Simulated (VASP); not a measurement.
# MgO in VASP: further runs, part 2 of 2

VASP 6.6.1.

**4. Single point, LDA (in-plane strain +0.02, then relaxed in part)**

Input file INCAR:

```
SYSTEM = MgO
ALGO = Normal
EDIFF = 1E-6
ENCUT = 600
GGA = CA
GGA_COMPAT = .False.
ISIF = 2
ISMEAR = 0
LASPH = .True.
LCHARG = .True.
LELF = .True.
LREAL = .False.
LVHAR = .True.
LWAVE = .False.
NBANDS = 15
NELM = 120
PREC = Accurate
SIGMA = 0.01
```

Input file KPOINTS:

```
k-points
0
Gamma
  10 10 10
  0 0 0
```

Input file POSCAR:

```
MgO
1.0
    2.1211840597      2.1211840597      0.0000000000
   -2.1211840597      2.1211840597      0.0000000000
    0.0000000000      2.1211840597      2.0562278118
Mg O
1 1
Direct
    0.0000000000      0.0000000000      0.0000000000
    0.5000000000      0.5000000000      0.0000000000
```

Run with:

```sh
$ cat potpaw_LDA.64/Mg_sv/POTCAR potpaw_LDA.64/O/POTCAR > POTCAR
$ mpirun -np 1 vasp_std > vasp.out
```

Wall time 18 s (1 thread of Intel Xeon Platinum 8259CL at 2.50GHz (Skylake/Cascade Lake), shared host); peak memory 0.15 GiB.

It converged, with:

| Property | Result |
| --- | --- |
| Free energy | -13.2345 eV |
| Pressure | -4.0 GPa |
| Band gap on the k mesh | 4.74 eV, direct |

Stress tensor (GPa, compression positive):
```
-6.22  0.00  0.00
 0.00 -6.22  0.00
 0.00  0.00  0.51
```

Levels at points of the mesh, in eV from the valence-band top:
```csv
k point,band 4,band 5,band 6,band 7,band 8,band 9,band 10,band 11,band 12,band 13
"(0.00, 0.00, 0.00)",-38.78,-17.06,-0.07,0.00,0.00,4.74,15.45,15.45,15.79,19.62
"(0.50, 0.00, 0.00)",-38.79,-15.66,-4.75,-0.74,-0.67,7.77,12.50,15.73,16.47,20.75
"(0.50, 0.50, 0.00)",-38.81,-15.46,-4.22,-1.45,-1.26,8.99,9.86,12.83,18.59,19.20
"(0.00, 0.00, 0.50)",-38.83,-15.37,-4.10,-1.49,-1.49,8.67,9.82,13.25,18.52,18.52
```

Caveat: the cell differs from its parent crystal (in-plane strain +0.02, then relaxed in part); the cutoff is under 1.25 times the usual one of these potentials, so pressure, stress and relaxed cells hold a basis-set (Pulay) error.

**5. Relaxation of cell and atoms, LDA**

This run uses another cell than the first one, of 9.37 Å³/atom, 1.035 times its volume.

Input file INCAR:

```
SYSTEM = MgO
PREC     = Accurate       ! precision mode
ENCUT    = 600            ! plane-wave cutoff, eV
EDIFF    = 1E-7           ! SCF threshold, eV
ISMEAR   = -1             ! smearing method
SIGMA    = 0.05           ! smearing width, eV
LREAL    = .FALSE.        ! projectors in reciprocal space
LASPH    = .TRUE.         ! aspherical terms in the spheres
NELM     = 120            ! most SCF steps
ALGO     = Normal         ! electronic algorithm
ISIF     = 3              ! what is computed and relaxed
LWAVE    = .FALSE.        ! write WAVECAR
LCHARG   = .FALSE.        ! write CHGCAR
IBRION   = 2              ! ionic algorithm
NSW      = 100            ! ionic steps
EDIFFG   = -0.002         ! ionic threshold
GGA_COMPAT= .FALSE.      
NELMIN   = 4
```

Input file KPOINTS:

```
Automatic mesh
0
G
  14 14 14
  0 0 0
```

Input file POSCAR:

```
MgO
1.0
    2.1085000000      2.1085000000      0.0000000000
   -2.1085000000      2.1085000000      0.0000000000
    0.0000000000      2.1085000000      2.1085000000
Mg O
1 1
Direct
    0.0000000000      0.0000000000      0.0000000000
    0.5000000000      0.5000000000      0.0000000000
```

Potentials or basis: VASP PAW LDA potentials, release 64 (Mg_sv, O).

Run with:

```sh
$ cat potpaw_LDA.64/Mg_sv/POTCAR potpaw_LDA.64/O/POTCAR > POTCAR
$ mpirun -np 1 vasp_std > vasp.out
```

OUTCAR:

```text
SYSTEM = MgO
   PREC = Accurate
   ENCUT = 600
   EDIFF = 1E-7
   ISMEAR = -1
   LREAL = .FALSE.
   LASPH = .TRUE.
   NELM = 120
   ISIF = 3
   IBRION = 2
   NSW = 100
   EDIFFG = -0.002
   NELMIN = 4

 ion  position               nearest neighbor table
   1  0.000  0.000  0.000-   2 2.11   2 2.11   2 2.11   2 2.11   2 2.11   2 2.11
   2  0.500  0.500  0.000-   1 2.11   1 2.11   1 2.11   1 2.11   1 2.11   1 2.11

  LATTYP: Found a face centered cubic cell.
 ALAT       =     4.2170000000

  Lattice vectors:

 A1 = (   0.0000000000,   2.1085000000,   2.1085000000)
 A2 = (   2.1085000000,   0.0000000000,   2.1085000000)
 A3 = (   2.1085000000,   2.1085000000,   0.0000000000)

Analysis of symmetry for initial positions (statically):
=====================================================================
 Subroutine PRICEL returns:
 Original cell was already a primitive cell.

[... 257 lines left out ...]

 k-point     1 :       0.0000    0.0000    0.0000
  band No.  band energies     occupation
      1     -68.3679      2.00000
      2     -35.8302      2.00000
      3     -35.8302      2.00000
      4     -35.8302      2.00000
      5     -14.3246      2.00000
      6       2.8525      2.00000
      7       2.8525      2.00000
      8       2.8525      2.00000
      9       7.8913      0.00000
     10      18.5722      0.00000
     11      18.5722      0.00000
     12      18.5722      0.00000
[... 331 lines left out ...]
 k-point    24 :       0.2857    0.1429    0.0000
  band No.  band energies     occupation
      1     -68.3581      2.00000
      2     -35.9065      2.00000
      3     -35.8537      2.00000
      4     -35.8377      2.00000
      5     -13.1510      2.00000
      6      -0.8580      2.00000
      7       1.5381      2.00000
      8       2.2866      2.00000
      9      11.5334      0.00000
     10      14.9251      0.00000
     11      18.1032      0.00000
     12      20.0925      0.00000

 [... further k-points ...]
[... 5 lines left out ...]
  --------------------------------------------------------------------------------------
  -------------------------------------------------------------------------------------
  Total       -0.0004963     -0.0004963     -0.0004963      0.0000000     -0.0000000      0.0000000
  in kB       -0.0441246     -0.0441246     -0.0441246      0.0000000     -0.0000000      0.0000000
  external PRESSURE =      -0.0441246 kB  Pullay stress =       0.0000000 kB
[... 17 lines left out ...]
  FREE ENERGIE OF THE ION-ELECTRON SYSTEM (eV)
  ---------------------------------------------------
  free  energy   TOTEN  =       -13.2504149277 eV

  energy  without entropy=      -13.2504149277  energy(sigma->0) =      -13.25041493

 reached required accuracy - stopping structural energy minimisation
```

Run time: 36 s. Hardware: 1 thread of Intel Xeon Platinum 8175M at 2.50GHz (Skylake/Cascade Lake), shared host; peak memory 0.15 GiB.

Results:

* Free energy: -13.2504 eV
* Relaxed volume: 9.01 Å³/atom
* Relaxed cell: a = 2.943 Å, b = 2.943 Å, c = 2.943 Å, α = 60.00°, β = 60.00°, γ = 90.00°
* Space group after relaxing (to 0.05 Å): Fm-3m (No. 225)
* Energy gained by relaxing: 7.3 meV/atom
* Ionic steps: 3
* Pressure after relaxing: 0.0 GPa
* Band gap on the k mesh: 5.04 eV, direct

The path:
| step | energy change (eV) | largest force (eV/Å) | pressure (GPa) | volume (Å³) |
| --- | --- | --- | --- | --- |
| 1 | 0.0000 | 0.0000 | -6.30 | 18.75 |
| 2 | -0.0127 | 0.0000 | 2.49 | 17.77 |
| 3 | -0.0147 | 0.0000 | 0.00 | 18.02 |

Final structure:
```
Mg O
1.0
     2.08090    2.08090    0.00000
    -2.08090    2.08090    0.00000
     0.00000    2.08090    2.08090
Mg O
1 1
Cartesian
  0.0000 2.0809 2.0809
  0.0000 2.0809 0.0000
```

Levels at points of the mesh, in eV from the valence-band top:
| k point | band 5 | band 6 | band 7 | band 8 | band 9 | band 10 | band 11 | band 12 |
| --- | --- | --- | --- | --- | --- | --- | --- | --- |
| (0.00, 0.00, 0.00) | -17.18 | 0.00 | 0.00 | 0.00 | 5.04 | 15.72 | 15.72 | 15.72 |
| (0.50, 0.00, 0.00) | -15.70 | -4.85 | -0.71 | -0.71 | 7.96 | 12.83 | 16.37 | 16.37 |
| (0.50, 0.50, 0.00) | -15.46 | -4.27 | -1.42 | -1.42 | 8.92 | 10.15 | 13.27 | 19.19 |

Caveat: the cutoff is under 1.25 times the usual one of these potentials, so pressure, stress and relaxed cells hold a basis-set (Pulay) error. Zero-point motion and thermal expansion aren't in these numbers.

**6. The runs side by side**

```tsv
task	cell	k mesh	smearing	gap on the mesh (eV)	pressure (GPa)
single point	a = 2.956, b = 2.956, c = 2.944 Å, angles 59.9, 59.9, 90.0°, 2 atoms	10 × 10 × 10	gaussian 0.01 eV	4.98	-0.8
single point	a = 2.941 Å, angles 60.0, 60.0, 90.0°, 2 atoms	14 × 14 × 14	fermi-dirac 0.05 eV	5.06	0.4
single point	a = 3.000, b = 3.000, c = 2.954 Å, angles 59.5, 59.5, 90.0°, 2 atoms	10 × 10 × 10	gaussian 0.01 eV	4.74	-4.0
relaxation of cell and atoms	relaxed from a = 2.982 Å, angles 60.0, 60.0, 90.0°, 2 atoms	14 × 14 × 14	fermi-dirac 0.05 eV	5.04	0.0
```

Alike in all rows: level LDA; potentials or basis VASP PAW LDA potentials, release 64 (Mg_sv, O); no spin polarisation; cutoff (eV) 600.

Caveats: the cutoff is under 1.25 times the usual one of these potentials, so pressure, stress and relaxed cells hold a basis-set (Pulay) error.

Total energies depend on the potentials used, so only differences within one code and one set of settings carry meaning.

Follow-up:

There is a fault in the input of the VASP runs behind these results. With these potentials the plane-wave cutoff is too low for an accurate stress. An incomplete basis shows most in the stress, where it acts as a false pressure (Pulay stress), and so also in a relaxed cell. The usual choice for stresses is about 1.3 times the largest ENMAX.

Each run in the table below was done again with the change shown and all else as before.

| run | change | quantity | first run | second run |
| --- | --- | --- | --- | --- |
| MgO, LDA, 10×10×10 mesh, Mg_sv, fixed geometry, input cell of 9.06 Å³ per atom; its input isn't in this part, but step 6 uses its results | ENCUT 600 → 650 | pressure (GPa) | -0.79 | -1.19 |
| step 4: MgO, LDA, 10×10×10 mesh, Mg_sv, fixed geometry, input cell of 9.25 Å³ per atom | ENCUT 600 → 650 | pressure (GPa) | -3.98 | -4.36 |
| MgO, LDA, 14×14×14 mesh, Mg_sv, fixed geometry, input cell of 8.99 Å³ per atom; its input isn't in this part, but step 6 uses its results | ENCUT 600 → 650 | pressure (GPa) | 0.39 | 0.00 |
| step 5: MgO, LDA, 14×14×14 mesh, Mg_sv, relaxed cell, input cell of 9.37 Å³ per atom | ENCUT 600 → 650 | relaxed volume per atom (Å³) | 9.01 | 8.99 |

As far as this setting goes, the second runs' values are the better ones. The other settings and the input cells are as before, and weren't tested. What the text above works out from the first values needs another look.

All runs used VASP 6.6.1, the later ones in a build with local bug fixes that don't change this comparison. The second runs took 15 s to 73 s each on one core of an Intel Xeon, on a shared host.
